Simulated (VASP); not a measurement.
# NbC (Fm-3m) in VASP: a series of runs

NbC is run at these levels: LDA; tasks: vibrations by perturbation theory.

Everything below comes from runs of VASP 6.6.1. Logs are shortened: lines on timing, memory, paths and dates and some standing lists are left out, and cuts for length are marked.

### Step 1. The cell of the first run

The structure is cubic, space group Fm-3m (No. 225). The conventional cell has a = 4.427 Å, b = 4.427 Å, c = 4.427 Å, α = 90.00°, β = 90.00°, γ = 90.00°. Within 2.9 Å of Nb (site symmetry m-3m) lie 6 C at 2.21 Å. C (site symmetry m-3m) has 6 Nb at 2.21 Å within 2.9 Å.

### Step 2. Vibrations by perturbation theory, LDA

The input, INCAR:

```
PREC = Accurate
ENCUT = 600
EDIFF = 1E-8
ISMEAR = -1
SIGMA = 0.08
LREAL = False
LASPH = True
NELM = 120
ALGO = Normal
ISIF = 2
LWAVE = False
LCHARG = False
IBRION = 8
NSW = 1
GGA_COMPAT = False
```

The input, KPOINTS:

```
Automatic mesh
0
Gamma
  14 14 14
```

The input, POSCAR:

```
NbC
1.0
    0.0000000000      2.2135986842      2.2135986842
    2.2135986842      0.0000000000      2.2135986842
    2.2135986842      2.2135986842      0.0000000000
Nb C
1 1
Direct
    0.0000000000      0.0000000000      0.0000000000
    0.5000000000      0.5000000000      0.5000000000
```

Potentials or basis: VASP PAW LDA potentials, release 64 (Nb_sv, C).

Launch:

```sh
$ cat potpaw_LDA.64/Nb_sv/POTCAR potpaw_LDA.64/C/POTCAR > POTCAR
$ mpirun -np 1 vasp_std > vasp.out
```

OUTCAR:

```text
PREC = Accurate
   ENCUT = 600
   EDIFF = 1E-8
   ISMEAR = -1
   LREAL = False
   LASPH = True
   NELM = 120
   ISIF = 2
   IBRION = 8
   NSW = 1

 ion  position               nearest neighbor table
   1  0.000  0.000  0.000-   2 2.21   2 2.21   2 2.21   2 2.21   2 2.21   2 2.21
   2  0.500  0.500  0.500-   1 2.21   1 2.21   1 2.21   1 2.21   1 2.21   1 2.21

  LATTYP: Found a face centered cubic cell.
 ALAT       =     4.4271973684

  Lattice vectors:

 A1 = (   0.0000000000,   2.2135986842,   2.2135986842)
 A2 = (   2.2135986842,   0.0000000000,   2.2135986842)
 A3 = (   2.2135986842,   2.2135986842,   0.0000000000)

Analysis of symmetry for initial positions (statically):
=====================================================================
 Subroutine PRICEL returns:
 Original cell was already a primitive cell.

 Routine SETGRP: Setting up the symmetry group for a
 face centered cubic supercell.

 Subroutine GETGRP returns: Found 48 space group operations
[... 9 lines left out ...]

 Routine SETGRP: Setting up the symmetry group for a
 face centered cubic supercell.

 Subroutine GETGRP returns: Found 48 space group operations
[... 11 lines left out ...]
                                     Primitive cell

  volume of cell :      21.6934

  direct lattice vectors                    reciprocal lattice vectors
     0.000000000  2.213598684  2.213598684    -0.225876535  0.225876535  0.225876535
     2.213598684  0.000000000  2.213598684     0.225876535 -0.225876535  0.225876535
     2.213598684  2.213598684  0.000000000     0.225876535  0.225876535 -0.225876535

  length of vectors
     3.130501281  3.130501281  3.130501281     0.391229634  0.391229634  0.391229634

  position of ions in fractional coordinates (direct lattice)
     0.000000000  0.000000000  0.000000000
     0.500000000  0.500000000  0.500000000

  ion indices of the primitive-cell ions
   primitive index   ion index
                 1           1
                 2           2

----------------------------------------------------------------------------------------

 KPOINTS: Automatic mesh

Automatic generation of k-mesh.
 Grid dimensions read from file:
 generate k-points for:   14   14   14

 Generating k-lattice:

  Cartesian coordinates                     Fractional coordinates (reciprocal lattice)
    -0.016134038  0.016134038  0.016134038     0.071428571  0.000000000  0.000000000
     0.016134038 -0.016134038  0.016134038     0.000000000  0.071428571  0.000000000
     0.016134038  0.016134038 -0.016134038     0.000000000  0.000000000  0.071428571

  Length of vectors
     0.027944974  0.027944974  0.027944974

  Shift w.r.t. Gamma in fractional coordinates (k-lattice)
     0.000000000  0.000000000  0.000000000

 Subroutine IBZKPT returns following result:
 ===========================================

 Found    104 irreducible k-points:

 Following reciprocal coordinates:
            Coordinates               Weight
  0.000000  0.000000  0.000000      1.000000
  0.071429  0.000000  0.000000      8.000000
  0.142857  0.000000  0.000000      8.000000
  0.214286  0.000000  0.000000      8.000000
  0.285714  0.000000  0.000000      8.000000
  0.357143  0.000000  0.000000      8.000000
[... 16 lines left out ...]
  0.214286  0.142857  0.000000     24.000000
  0.285714  0.142857  0.000000     24.000000
 [... further k-points ...]
   k-points           NKPTS =    104   k-points in BZ     NKDIM =    104   number of bands    NBANDS=     12
   number of dos      NEDOS =    301   number of ions     NIONS =      2
   total plane-waves  NPLWV =  21952
   dimension x,y,z NGX =    28 NGY =   28 NGZ =   28
   dimension x,y,z NGXF=    56 NGYF=   56 NGZF=   56
   ions per type =               1   1
[... 46 lines left out ...]
 maximum number of plane-waves:       742
 NGX is ok and might be reduce to    28
   NGX = 13   NGY = 13   NGZ = 13

--------------------------------------- Ionic step        1  -------------------------------------------

 number of electron      17.0000001 magnetization

 Free energy of the ion-electron system (eV)
  ---------------------------------------------------
  ext. energy  EPLUGINS =         0.00000000
  ---------------------------------------------------
  free energy    TOTEN  =       -22.65271263 eV

  energy without entropy =      -22.63859849  energy(sigma->0) =      -22.64565556

 E-fermi :  12.8896     XC(G=0): -13.4401

 val. band max:       12.8190771919   @ k =   0.1429   0.0714   0.0000
 cond. band min:      12.9274348628   @ k =  -0.2143   0.2143   0.0714
 fundamental gap:      0.1083576710
 Fermi energy:        12.8896398169

 k-point     1 :       0.0000    0.0000    0.0000
  band No.  band energies     occupation
      1     -42.5173      2.00000
      2     -18.3694      2.00000
      3     -18.3694      2.00000
      4     -18.3694      2.00000
      5      -0.5876      2.00000
      6      11.4680      2.00000
      7      11.4680      2.00000
      8      11.4680      2.00000
      9      12.6122      1.93950
     10      12.6122      1.93950
     11      12.6122      1.93950
     12      13.2264      0.02927
[... 331 lines left out ...]
 k-point    24 :       0.2857    0.1429    0.0000
  band No.  band energies     occupation
      1     -42.4432      2.00000
      2     -18.8435      2.00000
      3     -18.4864      2.00000
      4     -18.4704      2.00000
      5       0.9834      2.00000
      6       7.5213      2.00000
      7       9.1045      2.00000
      8       9.7367      2.00000
      9      11.6802      2.00000
     10      14.0365      0.00000
     11      15.0952      0.00000
     12      16.6403      0.00000

 [... further k-points ...]

------------------------ aborting loop because EDIFF is reached ----------------------------------------

  FORCE on cell =-STRESS in cart. coord.  units (eV):
  Direction    XX          YY          ZZ          XY          YZ          ZX
  --------------------------------------------------------------------------------------
  -------------------------------------------------------------------------------------
  Total       -0.0067735     -0.0067735     -0.0067735      0.0000000      0.0000000      0.0000000
  in kB       -0.5002650     -0.5002650     -0.5002650      0.0000000      0.0000000      0.0000000
  external PRESSURE =      -0.5002650 kB  Pullay stress =       0.0000000 kB

 VOLUME and BASIS-vectors are now :
 -----------------------------------------------------------------------------
  energy-cutoff  :      600.00
  volume of cell :       21.69
      direct lattice vectors                 reciprocal lattice vectors
     0.000000000  2.213598684  2.213598684    -0.225876535  0.225876535  0.225876535
     2.213598684  0.000000000  2.213598684     0.225876535 -0.225876535  0.225876535
     2.213598684  2.213598684  0.000000000     0.225876535  0.225876535 -0.225876535

 POSITION                                       TOTAL-FORCE (eV/Angst)
 -----------------------------------------------------------------------------------
      0.00000      0.00000      0.00000         0.000000     -0.000000      0.000000
      2.21360      2.21360      2.21360        -0.000000      0.000000     -0.000000
 -----------------------------------------------------------------------------------
    total drift:                               -0.000000      0.000000      0.000000

  FREE ENERGIE OF THE ION-ELECTRON SYSTEM (eV)
  ---------------------------------------------------
  free  energy   TOTEN  =       -22.6527126285 eV

  energy  without entropy=      -22.6385984902  energy(sigma->0) =      -22.64565556

[... ionic steps 2 to 3 ...]

--------------------------------------- Ionic step        4  -------------------------------------------

------------------------ aborting loop because EDIFF is reached ----------------------------------------

[... ionic steps 5 to 6 ...]

--------------------------------------- Ionic step        7  -------------------------------------------

 Free energy of the ion-electron system (eV)
  ---------------------------------------------------
  ---------------------------------------------------
  free energy    TOTEN  =        -0.11934765 eV

  energy without entropy =       -0.11934765

------------------------ aborting loop because EDIFF is reached ----------------------------------------

 INTERNAL STRAIN TENSOR  FOR ION    2  DIRECTION 1   (eV/Angst):
 -----------------------------------------------------------------------------
     0.00229 -0.00000 -0.00000
    -0.00000 -0.00090 -0.00000
    -0.00000 -0.00000 -0.00090

 INTERNAL STRAIN TENSOR FOR ION    2 for displacements in x,y,z  (eV/Angst):
          X           Y           Z          XY          YZ          ZX
  --------------------------------------------------------------------------------
  x     0.00000     0.00000     0.00000     0.00000     0.00000     0.00000
  y     0.00000     0.00000     0.00000     0.00000     0.00000     0.00000
  z     0.00000     0.00000     0.00000     0.00000     0.00000     0.00000

 SECOND DERIVATIVES (NOT SYMMETRIZED)
 ------------------------------------
               1X          1Y          1Z          2X          2Y          2Z
  1X   -12.003730    0.000000    0.000000   12.003730    0.000000    0.000000
  1Y     0.000000  -12.003730    0.000000    0.000000   12.003730    0.000000
  1Z     0.000000    0.000000  -12.003730    0.000000    0.000000   12.003730
  2X    11.858588    0.000000    0.000000  -11.858588    0.000000    0.000000
  2Y     0.000000   11.858588    0.000000    0.000000  -11.858588    0.000000
  2Z     0.000000    0.000000   11.858588    0.000000    0.000000  -11.858588

 Eigenvectors and eigenvalues of the dynamical matrix
 ----------------------------------------------------

   1 f  =   16.518951 THz   103.791633 2PiTHz  551.012909 cm-1    68.316863 meV
             X         Y         Z           dx          dy          dz
      0.000000  0.000000  0.000000     0.000000    0.000000   -0.340174
      2.213599  2.213599  2.213599     0.000000    0.000000    0.940362
[... 21 lines left out ...]
   6 f/i=    0.032141 THz     0.201948 2PiTHz    1.072108 cm-1     0.132924 meV
             X         Y         Z           dx          dy          dz
      0.000000  0.000000  0.000000    -0.198498   -0.049474   -0.917841
      2.213599  2.213599  2.213599    -0.071806   -0.017897   -0.332027

--------------------------------------------------------------------------------------------------------

 ELASTIC MODULI CONTR FROM IONIC RELAXATION (kBar)
 Direction    XX          YY          ZZ          XY          YZ          ZX
 --------------------------------------------------------------------------------
 XX           0.0000      0.0000      0.0000      0.0000      0.0000      0.0000
 YY           0.0000      0.0000      0.0000      0.0000      0.0000      0.0000
 ZZ           0.0000      0.0000      0.0000      0.0000      0.0000      0.0000
 XY           0.0000      0.0000      0.0000      0.0000      0.0000      0.0000
 YZ           0.0000      0.0000      0.0000      0.0000      0.0000      0.0000
 ZX           0.0000      0.0000      0.0000      0.0000      0.0000      0.0000
 --------------------------------------------------------------------------------
```

It took 5.4 min on 1 thread of Intel Xeon 6975P-C (Granite Rapids), shared host; peak memory 0.34 GiB.

Results:

| Property | Result |
| --- | --- |
| Highest phonon frequency at Γ, LO-TO splitting left out | 551 cm⁻¹ |

Phonon frequencies in cm⁻¹ (negative: imaginary):
```csv
q point,frequencies
"(0.000, 0.000, 0.000)",-1 -1 -1 551 551 551
```

### Step 3. Vibrations by perturbation theory, LDA (volume scaled by 1.015)

The input, INCAR:

```
SYSTEM = NbC
PREC = Accurate
ENCUT = 600
EDIFF = 1E-8
ISMEAR = -1
SIGMA = 0.08
LREAL = .FALSE.
LASPH = .TRUE.
NELM = 120
ALGO = Normal
ISIF = 2
LWAVE = .FALSE.
LCHARG = .TRUE.
NBANDS = 16
IBRION = 8
NSW = 1
GGA_COMPAT = .FALSE.
```

The input, KPOINTS:

```
Automatic mesh
0
G
  14 14 14
  0 0 0
```

The input, POSCAR:

```
NbC
1.0
    0.0000000000      2.2246117942      2.2246117942
    2.2246117942      0.0000000000      2.2246117942
    2.2246117942      2.2246117942      0.0000000000
Nb C
1 1
Direct
    0.0000000000      0.0000000000      0.0000000000
    0.5000000000      0.5000000000      0.5000000000
```

Potentials or basis: VASP PAW LDA potentials, release 64 (Nb_sv, C).

Launch:

```sh
$ cat potpaw_LDA.64/Nb_sv/POTCAR potpaw_LDA.64/C/POTCAR > POTCAR
$ mpirun -np 1 vasp_std > vasp.out
```

OUTCAR:

```text
SYSTEM = NbC
   PREC = Accurate
   ENCUT = 600
   EDIFF = 1E-8
   ISMEAR = -1
   LREAL = .FALSE.
   LASPH = .TRUE.
   NELM = 120
   ISIF = 2
   IBRION = 8
   NSW = 1

 ion  position               nearest neighbor table
   1  0.000  0.000  0.000-   2 2.22   2 2.22   2 2.22   2 2.22   2 2.22   2 2.22
   2  0.500  0.500  0.500-   1 2.22   1 2.22   1 2.22   1 2.22   1 2.22   1 2.22

  LATTYP: Found a face centered cubic cell.
 ALAT       =     4.4492235884

  Lattice vectors:

 A1 = (   0.0000000000,   2.2246117942,   2.2246117942)
 A2 = (   2.2246117942,   0.0000000000,   2.2246117942)
 A3 = (   2.2246117942,   2.2246117942,   0.0000000000)

Analysis of symmetry for initial positions (statically):
=====================================================================
 Subroutine PRICEL returns:
 Original cell was already a primitive cell.

 Routine SETGRP: Setting up the symmetry group for a
 face centered cubic supercell.

 Subroutine GETGRP returns: Found 48 space group operations
[... 9 lines left out ...]

 Routine SETGRP: Setting up the symmetry group for a
 face centered cubic supercell.

 Subroutine GETGRP returns: Found 48 space group operations
[... 11 lines left out ...]
                                     Primitive cell

  volume of cell :      22.0188

  direct lattice vectors                    reciprocal lattice vectors
     0.000000000  2.224611794  2.224611794    -0.224758316  0.224758316  0.224758316
     2.224611794  0.000000000  2.224611794     0.224758316 -0.224758316  0.224758316
     2.224611794  2.224611794  0.000000000     0.224758316  0.224758316 -0.224758316

  length of vectors
     3.146076170  3.146076170  3.146076170     0.389292822  0.389292822  0.389292822

[... 618 lines left out ...]
 -----------------------------------------------------------------------------------
    total drift:                               -0.000000      0.000000      0.000000

  FREE ENERGIE OF THE ION-ELECTRON SYSTEM (eV)
  ---------------------------------------------------
  free  energy   TOTEN  =       -22.6481167161 eV

  energy  without entropy=      -22.6337507166  energy(sigma->0) =      -22.64093372

[... ionic steps 2 to 3 ...]

--------------------------------------- Ionic step        4  -------------------------------------------

------------------------ aborting loop because EDIFF is reached ----------------------------------------

[... ionic steps 5 to 6 ...]

--------------------------------------- Ionic step        7  -------------------------------------------

 Free energy of the ion-electron system (eV)
  ---------------------------------------------------
  ---------------------------------------------------
  free energy    TOTEN  =        -0.11901137 eV

  energy without entropy =       -0.11901137

------------------------ aborting loop because EDIFF is reached ----------------------------------------

 INTERNAL STRAIN TENSOR  FOR ION    2  DIRECTION 1   (eV/Angst):
 -----------------------------------------------------------------------------
     0.00208  0.00000  0.00000
     0.00000 -0.00062  0.00000
     0.00000  0.00000 -0.00062

 INTERNAL STRAIN TENSOR FOR ION    2 for displacements in x,y,z  (eV/Angst):
          X           Y           Z          XY          YZ          ZX
  --------------------------------------------------------------------------------
  x     0.00000     0.00000     0.00000     0.00000     0.00000     0.00000
  y     0.00000     0.00000     0.00000     0.00000     0.00000     0.00000
  z     0.00000     0.00000     0.00000     0.00000     0.00000     0.00000

 SECOND DERIVATIVES (NOT SYMMETRIZED)
 ------------------------------------
               1X          1Y          1Z          2X          2Y          2Z
  1X   -11.225417    0.000000    0.000000   11.225417    0.000000    0.000000
  1Y     0.000000  -11.225417    0.000000    0.000000   11.225417    0.000000
  1Z     0.000000    0.000000  -11.225417    0.000000    0.000000   11.225417
  2X    11.182432    0.000000    0.000000  -11.182432    0.000000    0.000000
  2Y     0.000000   11.182432    0.000000    0.000000  -11.182432    0.000000
  2Z     0.000000    0.000000   11.182432    0.000000    0.000000  -11.182432

 Eigenvectors and eigenvalues of the dynamical matrix
 ----------------------------------------------------

   1 f  =   16.033372 THz   100.740649 2PiTHz  534.815731 cm-1    66.308670 meV
             X         Y         Z           dx          dy          dz
      0.000000  0.000000  0.000000     0.338919   -0.000000    0.000000
      2.224612  2.224612  2.224612    -0.940815    0.000000    0.000000
[... 21 lines left out ...]
   6 f/i=    0.009807 THz     0.061620 2PiTHz    0.327130 cm-1     0.040559 meV
             X         Y         Z           dx          dy          dz
      0.000000  0.000000  0.000000     0.775185    0.464462   -0.261720
      2.224612  2.224612  2.224612     0.279253    0.167318   -0.094282

--------------------------------------------------------------------------------------------------------

 ELASTIC MODULI CONTR FROM IONIC RELAXATION (kBar)
 Direction    XX          YY          ZZ          XY          YZ          ZX
 --------------------------------------------------------------------------------
 XX           0.0000      0.0000      0.0000      0.0000      0.0000      0.0000
 YY           0.0000      0.0000      0.0000      0.0000      0.0000      0.0000
 ZZ           0.0000      0.0000      0.0000      0.0000      0.0000      0.0000
 XY           0.0000      0.0000      0.0000      0.0000      0.0000      0.0000
 YZ           0.0000      0.0000      0.0000      0.0000      0.0000      0.0000
 ZX           0.0000      0.0000      0.0000      0.0000      0.0000      0.0000
 --------------------------------------------------------------------------------
```

OSZICAR:

```text
N       E                     dE             d eps       ncg     rms          rms(c)
DAV:   1     0.151900416732E+03    0.15190E+03   -0.94175E+03  3352   0.119E+03
DAV:   2    -0.187013796062E+02   -0.17060E+03   -0.16081E+03  3896   0.407E+02
DAV:   3    -0.260093737350E+02   -0.73080E+01   -0.70975E+01  4808   0.777E+01
[... 46 lines left out ...]
RMM:   8    -0.119011853648E+00   -0.10397E-05   -0.69559E-08 18691   0.132E-03    0.940E-05
RMM:   9    -0.119011526438E+00    0.32721E-06   -0.15412E-08 18552   0.501E-04    0.339E-05
RMM:  10    -0.119011354216E+00    0.17222E-06   -0.68875E-09 18432   0.215E-04    0.705E-06
RMM:  11    -0.119011416667E+00   -0.62451E-07   -0.64600E-09 18741   0.103E-04    0.321E-06
RMM:  12    -0.119011366503E+00    0.50164E-07   -0.56940E-09 18755   0.593E-05    0.710E-07
RMM:  13    -0.119011369495E+00   -0.29921E-08   -0.59115E-09 18745   0.428E-05    0.376E-07
 Linear response finished
```

stdout:

```text
POSCAR found type information on POSCAR NbC
 POSCAR found :  2 types and       2 ions
 scaLAPACK will be used
 LDA part: xc-table for (Slater(with rela. corr.)+CA(PZ))
 , standard interpolation
 POSCAR, INCAR and KPOINTS ok, starting setup
 FFT: planning ... GRIDC
 FFT: planning ... GRID_SOFT
 FFT: planning ... GRID
 WAVECAR not read
 entering main loop
 Linear response reoptimize wavefunctions to high precision
 Linear response DOF=           2
 Linear response progress:
 first order change of Fermi-energy   0.30762E-03
 force on displaced ion       1 direction 1 : -11.225   0.000   0.000
 Linear response progress:
 first order change of Fermi-energy   0.79769E-04
 force on displaced ion       2 direction 1 : -11.182   0.000   0.000
 Linear response finished
```

Run time: 4.8 min. Hardware: 1 thread of Intel Xeon 6975P-C (Granite Rapids), shared host; peak memory 0.35 GiB.

What came out:

```yaml
Highest_phonon_frequency_at_Γ_LO-TO_splitting_left_out: 535 cm⁻¹
```

Phonon frequencies in cm⁻¹ (negative: imaginary):
| q point | frequencies |
| --- | --- |
| (0.000, 0.000, 0.000) | 0 0 0 535 535 535 |

Caveat: the cell wasn't relaxed at this level first, which shifts response properties.

Follow-up:

There is a warning in the output of one of the VASP runs behind these results (NbC, LDA, 14×14×14 mesh):

```
Your highest band is occupied at some k-points! Unless you are
performing a calculation for an insulator or semiconductor, without
unoccupied bands, you have included TOO FEW BANDS!! Please increase
the parameter NBANDS in file INCAR to ensure that the highest band
is unoccupied at all k-points. It is always recommended to include
a few unoccupied bands to accelerate the convergence of
molecular-dynamics runs (even for insulators or semiconductors),
since the presence of unoccupied bands improves wavefunction
prediction and helps to suppress 'band-crossings'.
```

With 12 bands the highest one wasn't always empty. A run without an empty band can't tell whether further states should be occupied, and if they should, its results are off.

So the calculation was run again with this line in the INCAR, and nothing else changed:

```
NBANDS = 18
```

The warning no longer appears.

|  | first run | second run |
| --- | --- | --- |
| lowest mode of the calculated cell (cm⁻¹) | -1 | 0 |
| highest mode of the calculated cell (cm⁻¹) | 551 | 551 |

A negative frequency stands for an imaginary one. Here the changes are small in absolute terms, which could only be known by checking.

Both runs used VASP 6.6.1, the later one in a build with local bug fixes. The second took 292 s on one core of an Intel Xeon 6975P-C, on a shared host.
